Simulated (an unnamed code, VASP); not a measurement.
Timings for SrTe: PBE, G₀W₀+BSE@PBE and more

The system is a crystal of composition SrTe. A run at the G₀W₀+BSE@PBE level (2 atoms, 4×4×4 k mesh) finished in 3.0 min in VASP, with 1 MPI rank on an AMD EPYC 9R45 (Zen 5).

Cell: 2 atoms, space group Pm-3m, edges of 4.088 Å, angles of 90°, 34.16 Å³ per atom. Single points, run with VASP 6.6.1. Settings: no spin polarisation.

Method        Basis                          k mesh  Gap (eV)  Lowest direct exciton (eV)  Pressure (GPa)  Correlation energy (eV/atom)  Wall time  Hardware                                                 Notes
LDA           PAW (Sr_sv, Te), 520 eV        6×6×6   0.33      –                           −3.1            –                             29 s       1 MPI rank, Intel Xeon 6975P-C (Granite Rapids)          also bands on a path
PBE           PAW (Sr_sv, Te), 520 eV        6×6×6   0.46      –                           0.1             –                             30 s       1 MPI rank, Intel Xeon 6975P-C (Granite Rapids)          also bands on a path
TB-mBJ        PAW (Sr_sv, Te), 520 eV        6×6×6   1.24      –                           –               –                             77 s       1 MPI rank, Intel Xeon 6975P-C (Granite Rapids)          also bands on a path
r²SCAN        PAW (Sr_sv, Te), 520 eV        6×6×6   0.90      –                           −0.1            –                             67 s       1 MPI rank, AMD EPYC 7R43 (Zen 3)                        also populations
RPA@PBE       PAW (Sr_sv_GW, Te_GW), 400 eV  3×3×3   –         –                           –               −11.586                       8.2 min    1 MPI rank, Intel Xeon Platinum 8488C (Sapphire Rapids)  response to 200 eV, extrapolated; PRECFOCK = Fast
G₀W₀@PBE      PAW (Sr_sv_GW, Te_GW), 450 eV  4×4×4   1.41      –                           –               –                             8.3 min    1 MPI rank, Intel Xeon 6975P-C (Granite Rapids)          446 bands; screening to 200 eV; PRECFOCK = Fast
G₀W₀@r²SCAN   PAW (Sr_sv_GW, Te_GW), 450 eV  3×3×3   2.49      –                           –               –                             2.1 min    1 MPI rank, Intel Xeon 6975P-C (Granite Rapids)          430 bands; screening to 150 eV; PRECFOCK = Fast
QSGW@LDA      PAW (Sr_sv_GW, Te_GW), 450 eV  4×4×4   1.66      –                           –               –                             29 min     1 MPI rank, Intel Xeon 6975P-C (Granite Rapids)          292 bands; screening to 150 eV; 4 iterations; PRECFOCK = Fast
G₀W₀+BSE@PBE  PAW (Sr_sv_GW, Te_GW), 450 eV  4×4×4   1.22      0.97                        –               –                             3.0 min    1 MPI rank, AMD EPYC 9R45 (Zen 5)                        98 bands; screening to 100 eV; BSE over 4 filled and 6 empty bands; PRECFOCK = Fast in GW

No ratio to PBE is drawn for the higher levels, because of different hardware or settings or possibly different loads on the hosts. From PBE to r²SCAN the gap goes from 0.46 to 0.90 eV. The 1.41 eV of G₀W₀@PBE is a quasiparticle gap; its starting point has 0.45 eV. The exciton of G₀W₀+BSE@PBE is to be compared with that run's direct quasiparticle gap of 1.22 eV. The times of TB-mBJ and r²SCAN include a first step with PBE, which took 9.7 s and 13 s. Of the 3.0 min for G₀W₀+BSE@PBE, the GW step itself took 96 s and the BSE step took 21 s. A busy host probably lengthened the runs of LDA and TB-mBJ.

Another cell: 2 atoms, space group Pm-3m, edges of 4.079 Å, angles of 90°, 33.93 Å³ per atom. Single points, computed with the unnamed code. Settings: no spin polarisation.

Method    Basis        k mesh  Gap (eV)  Pressure (GPa)  Hardware                                            Notes
PBE       PAW, 420 eV  4×4×4   0.45      0.4             4 threads, Arm Neoverse N1                          also forces and stress
r²SCAN    PAW, 500 eV  6×6×6   0.91      0.0             2 threads, Arm Neoverse V1                          also forces, stress and bands on a path
HF        PAW, 420 eV  4×4×4   6.23      4.6             2 threads, Arm Neoverse V1                          also forces, stress and bands on a path
HSE06     PAW, 420 eV  4×4×4   1.08      −0.1            2 threads, Arm Neoverse V1                          also forces, stress and bands on a path
G₀W₀@PBE  PAW, 420 eV  4×4×4   1.35      –               1 × NVIDIA H100 + 2 threads, AMD EPYC 7R13 (Zen 3)  722 empty bands; screening to 260 eV; contour deformation

The gap is 0.63 eV wider with HSE06 than with PBE. The 1.35 eV of G₀W₀@PBE is a quasiparticle gap; its starting point has 0.45 eV.

Starting cell: 2 atoms, space group Pm-3m, edges of 4.087 Å, angles of 90°, 34.13 Å³ per atom. Relaxations of cell and atoms, run with the unnamed code. Settings: a 6×6×6 k mesh; no spin polarisation. Each one ran with 2 threads of an Arm Neoverse V1.

Method  Basis        Relaxed volume (Å³/atom)  Gap (eV)
LDA     PAW, 420 eV  31.19                     0.19
r²SCAN  PAW, 500 eV  33.93                     0.91

Starting cell: 2 atoms, space group Pm-3m, edges of 4.079 Å, angles of 90°, 33.93 Å³ per atom. Relaxation of cell and atoms, computed with the unnamed code. Settings: plane waves to 420 eV with PAW; a 4×4×4 k mesh; no spin polarisation; HSE06 on 2 threads of an Arm Neoverse V1. Result: relaxed volume 33.86 Å³/atom, gap 1.08 eV.

Each step of the G₀W₀+BSE@PBE run was launched with:
    mpirun -np 1 vasp_std > vasp.out

Each time is the wall time of a single run on a shared host, where other jobs can slow it. Gaps are read on the k mesh, which can miss the band edges. The results hold for the settings shown, and need not be converged.

Refining the calculation:

The output of some of the VASP runs behind these results holds a warning:

```
Automatic setting of frequency mesh for GW failed. Frequency mesh
properly not suitable for determining QP energies. Consider
increasing number of kpoints.
```

The frequency grid is too coarse. The warning speaks of k-points, but it appears when OMEGAMAX/NOMEGA is more than about half the Kohn–Sham gap, and a denser frequency grid ends it on the same k mesh.

Each run in the table below was done again with the change shown and all else as before, and then once more to test whether that is enough. The warning no longer appears. No other runs are compared here.

| run | change | quantity | first run | second run | third run |
| --- | --- | --- | --- | --- | --- |
| SrTe, PBE, 4×4×4 mesh | NOMEGA 50 → 144, OMEGAMAX default → 30, then NOMEGA 240 | quasiparticle gap (eV) | 1.41 | 1.34 | 1.33 |
| SrTe, LDA, 4×4×4 mesh | NOMEGA 64 → 208, OMEGAMAX default → 30, then NOMEGA 320 | quasiparticle gap (eV) | 1.66 | 1.63 | 1.61 |

The first change moves the values by up to 0.07 eV, and the next by up to 0.02 eV, which is a guide to the uncertainty that this setting still leaves. The k mesh, the bands and the response cutoff are unchanged, so this says nothing about their convergence.

All runs used VASP 6.6.1, the later ones in a build with local bug fixes that don't change this comparison. The second runs took 17 min to 91 min each on one core of an Intel Xeon, on a shared host.

One of the unnamed-code runs was started with `dft run input.yaml --threads 4 --pin off --max-ram 3686MiB --backend cpu --events-out ev --progress --plain --runs-dir out`.
